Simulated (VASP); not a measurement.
Input of a VASP 6.6.1 run:

The input INCAR:

```
ALGO = Normal ; EDIFF = 1E-8
ENCUT = 520 ; ISIF = 2
ISMEAR = 0 ; LASPH = T
LCALCEPS = T ; LCHARG = F
LMIXTAU = T ; LREAL = F
LWAVE = F ; METAGGA = R2SCAN
NELM = 80 ; PREC = Accurate
SIGMA = 0.02
```

File KPOINTS:

```
k-points
0
Gamma
  6 6 4
```

The input POSCAR:

```
SnSe
1.0
    4.2336300000      0.0000000000      0.0000000000
    0.0000000000      4.2336300000      0.0000000000
    0.0000000000      0.0000000000     11.0038100000
Sn Se
2 2
Direct
    0.5000000000      0.0000000000      0.3783800000
    0.0000000000      0.5000000000      0.6216200000
    0.5000000000      0.0000000000      0.6232000000
    0.0000000000      0.5000000000      0.3768000000
```

Potentials or basis: VASP PAW PBE potentials, release 64 (Sn_d, Se).

Command:

```sh
$ cat potpaw_PBE.64/Sn_d/POTCAR potpaw_PBE.64/Se/POTCAR > POTCAR
$ mpirun -np 1 vasp_std > vasp.out
```

Predict the electronic dielectric tensor (diagonal).

16.10, 16.10, 1.98.

Predict the Born charges (mean of the diagonal).

Sn +3.98; Se -3.98 e.

Estimate the band gap on the k mesh.

1.72 eV, indirect (least direct gap 1.73 eV).

Born effective charge tensors (e):
atom 1, Sn
```
5.75 0.00 0.00
0.00 5.75 0.00
0.00 0.00 0.44
```
atom 2, Sn
```
5.75 0.00 0.00
0.00 5.75 0.00
0.00 0.00 0.44
```
atom 3, Se
```
-5.75  0.00  0.00
 0.00 -5.75  0.00
 0.00  0.00 -0.44
```
atom 4, Se
```
-5.75  0.00  0.00
 0.00 -5.75  0.00
 0.00  0.00 -0.44
```

Caveat: spin-orbit coupling is left out, which moves the levels of the heavy elements.

The VASP run behind this (4 atoms in its input) took 75 min (wall time) on one MPI rank of Intel Xeon 6975P-C (Granite Rapids). The host was shared with other jobs.

A closer look at the VASP input:

There is a warning in the output of the VASP run above:

```
One or more components of EFIELD_PEAD are too large for comfort. In
all probability, you are too near to the onset of Zener tunneling.
Possible SOLUTIONS:
) Choose a smaller electric field.
) Use a less dense grid of k-points.
```

The finite field is too strong for this gap and k mesh. Near the onset of Zener tunnelling the polarised state is no longer stable, and the response needn't be linear. A weaker field also needs a tight EDIFF, as the signal shrinks with it.

So the calculation was run again with this line in the INCAR, and nothing else changed:

```
EFIELD_PEAD = 0.002 0.002 0.002
```

The warning no longer appears.

|  | first run | second run |
| --- | --- | --- |
| electronic dielectric constant, mean of the diagonal | 11.40 | 11.30 |
| largest Born charge in size, mean of the diagonal (e) | 3.98 | 3.99 |

Here the values hardly move, which could only be known by checking.

Both runs used VASP 6.6.1, the later one in a build with local bug fixes. The second took 140 min on one core of an Intel Xeon Platinum 8259CL, on a shared host.
